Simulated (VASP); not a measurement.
# Si3Ge (P-6m2) in VASP: a series of runs

Si3Ge is run at these levels: PBE; tasks: single point, relaxation of cell and atoms.

Everything below comes from runs of VASP 6.6.1. Logs are shortened: lines on timing, memory, paths and dates and some standing lists are left out, and cuts for length are marked.

## (1) The cell of the first run

It takes space group P-6m2 (No. 187, hexagonal). The conventional cell has a = 2.828 Å, b = 2.828 Å, c = 9.174 Å, α = 90.00°, β = 90.00°, γ = 120.00°. Si (site symmetry 3m) has 9 Si at 2.67 to 2.83 Å and 3 Ge at 2.97 Å within 3.5 Å. Within 3.5 Å of Si (site symmetry -6m2) lie 12 Si at 2.67 to 2.83 Å. Within 3.7 Å of Ge (site symmetry -6m2) lie 6 Ge at 2.83 Å and 6 Si at 2.97 Å.

## (2) Single point, PBE

Input file INCAR:

```
PREC = Accurate
ENCUT = 500
EDIFF = 1E-6
ISMEAR = 0
SIGMA = 0.1
LREAL = False
LASPH = True
NELM = 120
ALGO = Normal
ISIF = 2
LWAVE = False
LCHARG = False
GGA = PE
NBANDS = 21
GGA_COMPAT = False
```

Input file KPOINTS:

```
regular mesh
0
Gamma
  6 6 2
```

Input file POSCAR:

```
Si3Ge
1.0
    2.8277299618     -0.0000000029      0.0000000000
   -1.4138649784      2.4488859834      0.0000000000
    0.0000000000      0.0000000000      9.1735832181
Si Ge
3 1
Direct
    0.6666666667      0.3333333333      0.2698660357
    0.6666666667      0.3333333333      0.7301339643
    0.3333333333      0.6666666667      0.5000000000
    0.3333333333      0.6666666667      0.0000000000
```

Potentials or basis: VASP PAW PBE potentials, release 64 (Si, Ge_d).

On the command line:

```
$ cat potpaw_PBE.64/Si/POTCAR potpaw_PBE.64/Ge_d/POTCAR > POTCAR
$ mpirun -np 1 vasp_std > vasp.out
```

OUTCAR:

```text
PREC = Accurate
   ENCUT = 500
   EDIFF = 1E-6
   ISMEAR = 0
   LREAL = False
   LASPH = True
   NELM = 120
   ISIF = 2
   GGA = PE

 ion  position               nearest neighbor table
   1  0.667  0.333  0.270-   3 2.67   3 2.67   3 2.67   4 2.97   4 2.97   4 2.97
   2  0.667  0.333  0.730-   3 2.67   3 2.67   3 2.67   4 2.97   4 2.97   4 2.97
   3  0.333  0.667  0.500-   1 2.67   2 2.67   1 2.67   2 2.67   1 2.67   2 2.67
   4  0.333  0.667  0.000-   1 2.97   2 2.97   1 2.97   2 2.97   1 2.97   2 2.97

  LATTYP: Found a hexagonal cell.
 ALAT       =     2.8277299618
 C/A-ratio  =     3.2441510830

  Lattice vectors:

 A1 = (   2.8277299618,  -0.0000000029,   0.0000000000)
 A2 = (  -1.4138649784,   2.4488859834,   0.0000000000)
 A3 = (   0.0000000000,   0.0000000000,   9.1735832181)

Analysis of symmetry for initial positions (statically):
=====================================================================
 Subroutine PRICEL returns:
 Original cell was already a primitive cell.

 Routine SETGRP: Setting up the symmetry group for a
 hexagonal supercell.

 Subroutine GETGRP returns: Found 12 space group operations
 (whereof 12 operations were pure point group operations)
 out of a pool of 24 trial point group operations.

The static configuration has the point symmetry D_3h.

Analysis of symmetry for dynamics (positions and initial velocities):
=====================================================================
 Subroutine PRICEL returns:
 Original cell was already a primitive cell.

 Routine SETGRP: Setting up the symmetry group for a
 hexagonal supercell.

 Subroutine GETGRP returns: Found 12 space group operations
 (whereof 12 operations were pure point group operations)
 out of a pool of 24 trial point group operations.

The dynamic configuration has the point symmetry D_3h.

 Subroutine INISYM returns: Found 12 space group operations
 (whereof 12 operations are pure point group operations),
 and found     1 'primitive' translations

----------------------------------------------------------------------------------------

                                     Primitive cell

  volume of cell :      63.5251

  direct lattice vectors                    reciprocal lattice vectors
     2.827729962 -0.000000003  0.000000000     0.353640558  0.204174471  0.000000000
    -1.413864978  2.448885983  0.000000000     0.000000000  0.408348942  0.000000000
     0.000000000  0.000000000  9.173583218     0.000000000  0.000000000  0.109008658

  length of vectors
     2.827729962  2.827729962  9.173583218     0.408348942  0.408348942  0.109008658

  position of ions in fractional coordinates (direct lattice)
     0.666666667  0.333333333  0.269866036
     0.666666667  0.333333333  0.730133964
     0.333333333  0.666666667  0.500000000
     0.333333333  0.666666667  0.000000000

  ion indices of the primitive-cell ions
   primitive index   ion index
                 1           1
                 2           2
                 3           3
                 4           4

----------------------------------------------------------------------------------------

 KPOINTS: regular mesh

Automatic generation of k-mesh.
 Grid dimensions read from file:
 generate k-points for:    6    6    2

 Generating k-lattice:

  Cartesian coordinates                     Fractional coordinates (reciprocal lattice)
     0.058940093  0.034029078  0.000000000     0.166666667 -0.000000000  0.000000000
     0.000000000  0.068058157  0.000000000     0.000000000  0.166666667  0.000000000
     0.000000000  0.000000000  0.054504329     0.000000000  0.000000000  0.500000000

  Length of vectors
     0.068058157  0.068058157  0.054504329

  Shift w.r.t. Gamma in fractional coordinates (k-lattice)
     0.000000000  0.000000000  0.000000000

 Subroutine IBZKPT returns following result:
 ===========================================

 Found     14 irreducible k-points:

 Following reciprocal coordinates:
            Coordinates               Weight
  0.000000  0.000000  0.000000      1.000000
  0.166667  0.000000  0.000000      6.000000
  0.333333  0.000000  0.000000      6.000000
  0.500000 -0.000000  0.000000      3.000000
  0.166667  0.166667  0.000000      6.000000
  0.333333  0.166667  0.000000     12.000000
  0.333333  0.333333  0.000000      2.000000
  0.000000  0.000000  0.500000      1.000000
  0.166667  0.000000  0.500000      6.000000
  0.333333  0.000000  0.500000      6.000000
  0.500000 -0.000000  0.500000      3.000000
  0.166667  0.166667  0.500000      6.000000
  0.333333  0.166667  0.500000     12.000000
  0.333333  0.333333  0.500000      2.000000
   k-points           NKPTS =     14   k-points in BZ     NKDIM =     14   number of bands    NBANDS=     21
   number of dos      NEDOS =    301   number of ions     NIONS =      4
   total plane-waves  NPLWV =  40320
   dimension x,y,z NGX =    24 NGY =   24 NGZ =   70
   dimension x,y,z NGXF=    48 NGYF=   48 NGZF=  140
   ions per type =               3   1
   NGX,Y,Z   is equivalent  to a cutoff of  14.11, 14.11, 12.69 a.u.
   NGXF,Y,Z  is equivalent  to a cutoff of  28.22, 28.22, 25.37 a.u.
 SYSTEM =  unknown system
   PREC   = accura    normal or accurate (medium, high low for compatibility)
   ISTART =      0    job   : 0-new  1-cont  2-samecut
   ICHARG =      2    charge: 1-file 2-atom 10-const
   ISPIN  =      1    spin polarized calculation?
   LNONCOLLINEAR =      F non collinear calculations
   LSORBIT =      F    spin-orbit coupling
   LASPH  =      T    aspherical Exc in radial PAW
   ENCUT  =  500.0 eV  36.75 Ry    6.06 a.u.   5.16  5.16 16.73*2*pi/ulx,y,z
   NELM   =    120;   NELMIN=  2; NELMDL= -5     # of ELM steps
   EDIFF  = 0.1E-05   stopping-criterion for ELM
   LREAL  =      F    real-space projection
   EDIFFG = 0.1E-04   stopping-criterion for IOM
   NSW    =      0    number of steps for IOM
   IBRION =     -1    ionic relax: 0-MD 1-quasi-New 2-CG
   NFREE  =      0    steps in history (QN), initial steepest desc. (CG)
   ISIF   =      2    stress and relaxation
   ISYM   =      2    0-nonsym 1-usesym 2-fastsym
   POTIM  = 0.5000    time-step for ionic-motion
   TEBEG  =    0.0;   TEEND  =   0.0 temperature during run
   PSTRESS=    0.0 pullay stress
   NELECT =      26.0000    total number of electrons
   NUPDOWN=      -1.0000    fix difference up-down
   EMIN   =  10.00;   EMAX   =-10.00  energy-range for DOS
   EFERMI =   0.00;   METHOD = LEGACY
   ISMEAR =     0;   SIGMA  =   0.10  broadening in eV -4-tet -1-fermi 0-gaus
   EFERMI_NEDOS =   21; number of points for ismear=-14 and -15
   IALGO  =     38    algorithm
   IMIX   =      4    mixing-type and parameters
     AMIX     =   0.40;   BMIX     =  1.00
     AMIX_MAG =   1.60;   BMIX_MAG =  1.00
  volume/ion in A,a.u.               =      15.88       107.17
  Fermi-wavevector in a.u.,A,eV,Ry     =   1.215488  2.296940 20.101408  1.477412
  Thomas-Fermi vector in A             =   2.350874
   LORBIT       =      0    0 simple, 1 ext, 2 COOP (PROOUT), +10 PAW based schemes
   GGA     = PE    functional components
   LHFCALC =     F    Hartree Fock is set to
   AEXX    =    0.0000 exact exchange contribution
   IVDW    =     0    specifies the selected vdW correction
   LEPSILON=     F    determine dielectric tensor
   LRPA    =     F    only Hartree local field effects (RPA)
 non-spin polarized calculation
 Gauss-broadening in eV      SIGMA  =   0.10
  energy-cutoff  :      500.00
  volume of cell :       63.53
 maximum number of plane-waves:      1626
 NGX is ok and might be reduce to    24
   NGX = 11   NGY = 11   NGZ = 33

 number of electron      26.0000005 magnetization

 Free energy of the ion-electron system (eV)
  ---------------------------------------------------
  ext. energy  EPLUGINS =         0.00000000
  ---------------------------------------------------
  free energy    TOTEN  =       -18.75607918 eV

  energy without entropy =      -18.74896942  energy(sigma->0) =      -18.75252430

 E-fermi :   9.1218     XC(G=0): -11.1508

 val. band max:        9.1113527575   @ k =   0.3333   0.0000   0.5000
 cond. band min:       9.2169967780   @ k =   0.1667   0.1667   0.0000
 fundamental gap:      0.1056440205
 Fermi energy:         9.1217586428

 k-point     1 :       0.0000    0.0000    0.0000
  band No.  band energies     occupation
      1     -16.0280      2.00000
      2     -16.0280      2.00000
      3     -16.0267      2.00000
      4     -15.9231      2.00000
      5     -15.9231      2.00000
      6      -5.0493      2.00000
[... 13 lines left out ...]
     20      18.1604      0.00000
     21      19.5705      0.00000

 k-point     2 :       0.1667    0.0000    0.0000
  band No.  band energies     occupation
      1     -16.0417      2.00000
      2     -15.9976      2.00000
      3     -15.9933      2.00000
      4     -15.9433      2.00000
      5     -15.9276      2.00000
      6      -4.3742      2.00000
[... 13 lines left out ...]
     20      17.3725      0.00000
     21      17.7198      0.00000

 k-point     3 :       0.3333    0.0000    0.0000
  band No.  band energies     occupation
      1     -16.0700      2.00000
      2     -15.9828      2.00000
      3     -15.9407      2.00000
      4     -15.9364      2.00000
      5     -15.9232      2.00000
      6      -2.3641      2.00000
[... 13 lines left out ...]
     20      14.2312      0.00000
     21      14.7178      0.00000
[... 217 lines left out ...]
 k-point    13 :       0.3333    0.1667    0.5000
  band No.  band energies     occupation
      1     -16.0427      2.00000
      2     -15.9919      2.00000
      3     -15.9512      2.00000
      4     -15.9408      2.00000
      5     -15.9029      2.00000
      6      -0.1555      2.00000
[... 13 lines left out ...]
     20      13.8324      0.00000
     21      14.7885      0.00000

 k-point    14 :       0.3333    0.3333    0.5000
  band No.  band energies     occupation
      1     -15.9784      2.00000
      2     -15.9766      2.00000
      3     -15.9687      2.00000
      4     -15.9672      2.00000
      5     -15.9277      2.00000
      6       2.6836      2.00000
[... 13 lines left out ...]
     20      12.9835      0.00000
     21      13.9693      0.00000

------------------------ aborting loop because EDIFF is reached ----------------------------------------

  FORCE on cell =-STRESS in cart. coord.  units (eV):
  Direction    XX          YY          ZZ          XY          YZ          ZX
  --------------------------------------------------------------------------------------
  -------------------------------------------------------------------------------------
  Total        0.0431386      0.0431386     -0.0174815     -0.0000000      0.0000000     -0.0000000
  in kB        1.0880049      1.0880049     -0.4409026     -0.0000000      0.0000000     -0.0000000
  external PRESSURE =       0.5783691 kB  Pullay stress =       0.0000000 kB

 VOLUME and BASIS-vectors are now :
 -----------------------------------------------------------------------------
  energy-cutoff  :      500.00
  volume of cell :       63.53
      direct lattice vectors                 reciprocal lattice vectors
     2.827729962 -0.000000003  0.000000000     0.353640558  0.204174471  0.000000000
    -1.413864978  2.448885983  0.000000000     0.000000000  0.408348942  0.000000000
     0.000000000  0.000000000  9.173583218     0.000000000  0.000000000  0.109008658

 POSITION                                       TOTAL-FORCE (eV/Angst)
 -----------------------------------------------------------------------------------
      1.41386      0.81630      2.47564         0.000000      0.000000      0.028515
      1.41386      0.81630      6.69794        -0.000000     -0.000000     -0.028515
      0.00000      1.63259      4.58679         0.000000      0.000000      0.000000
      0.00000      1.63259      0.00000        -0.000000     -0.000000      0.000000
 -----------------------------------------------------------------------------------
    total drift:                                0.000000     -0.000000     -0.000000

  FREE ENERGIE OF THE ION-ELECTRON SYSTEM (eV)
  ---------------------------------------------------
  free  energy   TOTEN  =       -18.7560791797 eV

  energy  without entropy=      -18.7489694239  energy(sigma->0) =      -18.75252430
```

Run time: 35 s. Hardware: 1 thread of Intel Xeon Platinum 8375C at 2.90GHz (Ice Lake), shared host; peak memory 0.18 GiB.

Results:

```
Free energy            : -18.7561 eV
Pressure               : 0.1 GPa
Largest force          : 0.029 eV/Å
Band gap on the k mesh : zero (band 13 reaches 16.00 eV, above the bottom of band 14 at 5.89 eV)
```

Forces on the atoms (eV/Å):
```
Si   0.000  0.000  0.029
Si   0.000  0.000 -0.029
Si   0.000  0.000  0.000
Ge   0.000  0.000  0.000
```

Caveat: the k points lie up to 0.43 Å⁻¹ apart.

[end of part 1 of 3]

The «fundamental gap» in VASP's log is the distance between the sampled levels on either side of the Fermi energy, which even a metal has on a finite mesh.
